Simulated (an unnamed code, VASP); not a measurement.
**Cross-check of InTe between VASP and the unnamed code**

Aim: how closely do two programs agree when they are given the same cell, functional and k mesh? The cell is taken from a series of runs on this material, whose earlier steps may have relaxed, scaled, displaced or heated it; both programs get it as it stands. Other levels of theory on this material are compared in a session of their own.

Method: plane waves, with VASP 6.6.1 beside it; PBE, in the unnamed code.

### 1. Set-up

The cell holds 4 atoms: 2 In and 2 Te. Its edges and angles: a = 4.252 Å, b = 4.252 Å, c = 34.500 Å, α = 90.0°, β = 90.0°, γ = 120.0°. Vacuum lies along c.

### 2. The unnamed code: zone-centre phonons, PBE

The unnamed code runs on its PAW soft_1 files.

Second derivatives magnify differences that forces hide, and they need a tight electronic threshold.

input.yaml

```yaml
crystal:
  lattice:
    - [4.2517421618, 0.0, 0.0]
    - [-2.1258710809, 3.6821167225, 0.0]
    - [0.0, 0.0, 34.500008]
  atoms:
    - { symbol: In, position: [0.3333333333, 0.6666666667, 0.3596052784] }
    - { symbol: In, position: [0.3333333333, 0.6666666667, 0.2780757331] }
    - { symbol: Te, position: [0.6666666667, 0.3333333333, 0.4017233045] }
    - { symbol: Te, position: [0.6666666667, 0.3333333333, 0.235957707] }
  periodic: [true, true, false]
kpoints:
  mp_grid: { grid: [9, 9, 1] }
hamiltonian:
  xc: pbe
  pseudopotentials: { kind: paw, paw: { folder: soft_1 } }
scf:
  occupations: { method: fixed }
output:
  eigenvalues: true
phonons:
  method: dfpt
```

On the command line:

```bash
> dft run input.yaml --threads 4 --pin off --max-ram 16384MiB --backend cpu --events-out ev --progress --plain --runs-dir out
```

Numbers of over 12 decimals in the logs are rounded to 6 here.

What it wrote:

```text
Warning: crystal.symmetry: narrowed to the stabiliser of the run's FFT grids — unitary ops 12 → 6. A phonons.method: dfpt run fills in the rows of the dynamical matrix that it does not solve by its symmetry operations, which is exact only for operations that map its FFT grids onto themselves: filled in by any other, the frequencies could depend on the order in which like atoms are typed, or, by more than the grids' own error, on where the crystal sits among the grids' points. Excluded: 6 operations. The run can therefore solve more perturbations, solve them on more k-points, or both, and cost more. [rest of the remark cut]
Engine: dft, x86_64-unknown-linux-gnu
Pseudopotentials: kind: paw
Pseudopotential: In, paw, valence charge 13, recommended cutoff 420 eV (normal), soft_1/In.paw
Pseudopotential: Te, paw, valence charge 16, recommended cutoff 420 eV (normal), soft_1/Te.paw
Functional definition: PBE
  parameter kappa = 0.804
  parameter beta = 0.066725
  exchange = pbe_x(kappa = kappa, mu = beta*pi^2/3)
  correlation = pbe_c(beta = beta)
Crystal: 4 atoms, lattice volume = 540.112 Å³
Basis set: ecut = 420 eV, 10501 PW (Γ), exchange–correlation on 60×60×480 points (8 copies of the dense FFT grid, shifted against one another)
Bands: 35, of which v1, the nominal top of the filled ones, is band 29 counted from 1 (28 counted from 0)
Symmetry: 12 space group operations
k-points: 25 of 81 (irreducible under 2 space group operations, time reversal used)
Non-local potential: In, projectors of the file, l = 0: 2, l = 1: 2, l = 2: 2, l = 3: 1
Non-local potential: Te, projectors of the file, l = 0: 2, l = 1: 2, l = 2: 2, l = 3: 1
PAW form: soft (Blöchl's): semilocal exchange-correlation on the pseudo side does not see the compensation charge
PAW one-centre angular grid: In, 590 points (default); XC on 64 Gauss nodes
PAW one-centre angular grid: Te, 590 points (default); XC on 64 Gauss nodes
Initial density: superposition of atomic densities (neutral atoms: chi_scale 0, normalization atom)
Initial wavefunctions: pseudopotential atomic-orbital guess
Functional: x = pbe(κ = 0.804, μ = 0.219515), c = pbe(β = 0.066725)
iter 1 solved again at ethr=1.57e-3 eV; its pass at ethr=3.10e-3 eV (dr2=9.11e-1 eV) is discarded
SCF iter   1: F=—  HF=-25157.419082 eV  |F-HF|=—  |Δ(HF+E_count)|=         —  Δρ=1.06e-2  dr2=9.10e-1  ethr=1.57e-3  ⟨swp⟩=1.4  Hψ=4769  notcnv=0  defer=96
preconditioner: auto → Resta (q_TF=auto, 1.881 Å⁻¹)  ε∞=1.6  [insulator: Δε(μ)=1.878 eV  Ē_g=12.939 eV  n_scr=74 (ndim 8)  ℏωp=9.8 eV  f_vac=0.714  ε∞_Penn≈1.6  vacuum switching on, ρ_ref=1.2e-2 e/Å³]
SCF iter   2: F=—  HF=-25157.275364 eV  |F-HF|=—  |Δ(HF+E_count)|=   1.44e-1  Δρ=5.88e-3  dr2=3.18e-1  ethr=1.57e-3  ⟨swp⟩=4.4  Hψ=1613  notcnv=0  defer=100
SCF iter   3: F=—  HF=-25157.284128 eV  |F-HF|=—  |Δ(HF+E_count)|=   8.76e-3  Δρ=3.28e-3  dr2=2.69e-1  ethr=5.48e-4  ⟨swp⟩=4.0  Hψ=1802  notcnv=0  defer=100
SCF iter   4: F=—  HF=-25157.244802 eV  |F-HF|=—  |Δ(HF+E_count)|=   3.93e-2  Δρ=9.86e-4  dr2=4.12e-3  ethr=4.64e-4  ⟨swp⟩=3.0  Hψ=1093  notcnv=0  defer=100
SCF iter   5: F=—  HF=-25157.247225 eV  |F-HF|=—  |Δ(HF+E_count)|=   2.42e-3  Δρ=3.67e-4  dr2=9.14e-4  ethr=7.10e-6  ⟨swp⟩=3.4  Hψ=2107  notcnv=0  defer=100
SCF iter   6: F=—  HF=-25157.247131 eV  |F-HF|=—  |Δ(HF+E_count)|=   9.39e-5  Δρ=1.68e-4  dr2=1.07e-4  ethr=1.58e-6  ⟨swp⟩=2.2  Hψ=1408  notcnv=0  defer=100
SCF iter   7: F=—  HF=-25157.247185 eV  |F-HF|=—  |Δ(HF+E_count)|=   5.45e-5  Δρ=4.32e-5  dr2=1.86e-5  ethr=1.84e-7  ⟨swp⟩=3.6  Hψ=2001  notcnv=0  defer=100
SCF iter   8: F=—  HF=-25157.247188 eV  |F-HF|=—  |Δ(HF+E_count)|=   3.23e-6  Δρ=1.72e-5  dr2=2.89e-6  ethr=3.20e-8  ⟨swp⟩=3.0  Hψ=1765  notcnv=0  defer=100
SCF iter   9: F=—  HF=-25157.247054 eV  |F-HF|=—  |Δ(HF+E_count)|=   1.35e-4  Δρ=3.16e-6  dr2=4.96e-8  ethr=4.98e-9  ⟨swp⟩=2.8  Hψ=1558  notcnv=0  defer=100
SCF iter  10: F=—  HF=-25157.247054 eV  |F-HF|=—  |Δ(HF+E_count)|=   1.89e-9  Δρ=9.11e-7  dr2=5.72e-9  ethr=8.55e-11  ⟨swp⟩=3.0  Hψ=1926  notcnv=0  defer=100
SCF iter  11: F=—  HF=-25157.247054 eV  |F-HF|=—  |Δ(HF+E_count)|=  8.44e-10  Δρ=1.52e-7  dr2=1.73e-10  ethr=9.85e-12  ⟨swp⟩=3.0  Hψ=1743  notcnv=0  defer=100
SCF iter  12: F=-25157.247054 eV  HF=-25157.247054 eV  |F-HF|=5.46e-11  |Δ(HF+E_count)|=  4.73e-11  Δρ=4.28e-8  dr2=1.13e-11  ethr=1.00e-12  ⟨swp⟩=27.8  Hψ=8718  notcnv=0
SCF 1 converged in 12 iterations: F = -25157.247054 eV  dr2 = 1.13e-11
  greatest PAW one-centre occupation: 0.998 electrons in one spin orbital (limit 2), on the Te atom at site 3 (counted from 0), in its partial waves of l = 2
DFPT response loops at Γ: preconditioner auto → none (the input reference at scf.mixing.eps_inf says where Resta's filter doesn't serve); β = 0.50; Broyden in place of MSR1
SCF converged after 12 iterations
Free energy (F): -25157.247054 eV
Harris-Foulkes:  -25157.247054 eV  (|F-HF|=5.46e-11)
Internal energy: -25157.247054 eV  (E = F + TS)
E sigma→0 (E₀):  -25157.247054 eV
Fermi energy:    -5.440687 eV
--- Per-component energies (eV) ---
  E_band       = -1383.071209
  E_kinetic    = 779.996119
  E_local      = -120722.531685  (includes V_loc(G=0)·N_el)
  E_nonlocal   = 786.395625
  E_hartree    = 59751.161028
  E_xc         = -529.389206
  E_vxc        = -380.599699  (∫ρ·V_xc dr)
  E_paw        = -17762.270058  (= ΣΔE_a)
  E_vpaw       = -1348.654238  (= ΣTr[D̂ρ^β])
  E_aug_tail   = 0.000479  (compensation charges beyond the density's cutoff)
  E_ewald      = 52539.390645
  E_smearing   = -0.000000  (= −TS)
  E_closure    = -0.000000  (closes the sum)
  Σ components = -25157.247054   (vs F -25157.247054, Δ=0.00e0)
--- Band table (eV; the first three rows and the last of 25) ---
  k-point 0: bands = [... 25 lower, -5.5405, -5.5405, -5.4407, -5.4407, -3.6540, -2.7295, -1.3220 (-1.3220°), -1.3220 (-1.3220°), ... 2 higher]
  k-point 1: bands = [... 25 lower, -6.1636, -5.7167, -5.5963, -5.5519, -3.1319, -2.2627, -1.6213 (-1.6213°), -1.1661 (-1.1661°), ... 2 higher]
  k-point 2: bands = [... 25 lower, -6.9785, -6.0967, -5.9391, -5.6109, -2.9317, -2.8420, -1.0674 (-1.0674°), -1.0623 (-1.0622°), ... 2 higher]
  k-point 24: bands = [... 25 lower, -7.5188, -7.2194, -6.8600, -6.0206, -2.9428, -2.6497, -1.8820, -0.6087, ... 2 higher]
  ° read free of the cell's end (the report's vacuum.weakly_bound_levels)
--- Phonons (Γ-DFPT): 8 representative perturbations + reference, on 25 of 81 k-points (Σ response iterations 32) ---
  ASR residual: 3.907e-5 → 0.000e0 eV/Å²; symmetrization residual: 7.920e-5 eV/Å²
  The last average, over the group as it would stand without the narrowing to the FFT grids, took up to 1.210e-5 eV/Å² of the zone centre's force constants
  ASR residual per site (eV/Å²): 3.91e-5 3.67e-5 3.42e-5 1.17e-5
  Γ frequencies (cm⁻¹): 0.00 0.00 0.00 31.20 31.20 82.32 135.58 135.58 139.67 139.67 162.58 202.35
  non-analytic LO–TO correction: not included (Born effective charges unavailable; polar crystals: no LO–TO splitting at Γ)
```

It took 88 s on 4 threads of Intel Xeon Platinum 8488C (Sapphire Rapids), shared host; peak memory 2.1 GiB.

In the SCF lines HF is the Harris–Foulkes energy and dr2 the Hartree energy of the density residual, in eV; the loop may stop once dr2 is under the threshold and the program's other checks hold. Hψ counts applications of the Hamiltonian.

(Continued in part 2 of 3.)

[Lines on the potential files, build, host, timing and source positions are cut from VASP's logs without a mark.]

[Logs are printed without paths, hosts, clocks, repeated set-up lines and the standing remarks that a program may print on its own settings, such as how far it seeks lower states.]

[Hosts, paths, dates, database ids (printed as entryN), source tags and the programs' standing remarks are cut or masked in the printed files.]

[VASP runs that did not converge can be left out without a line of their own.]
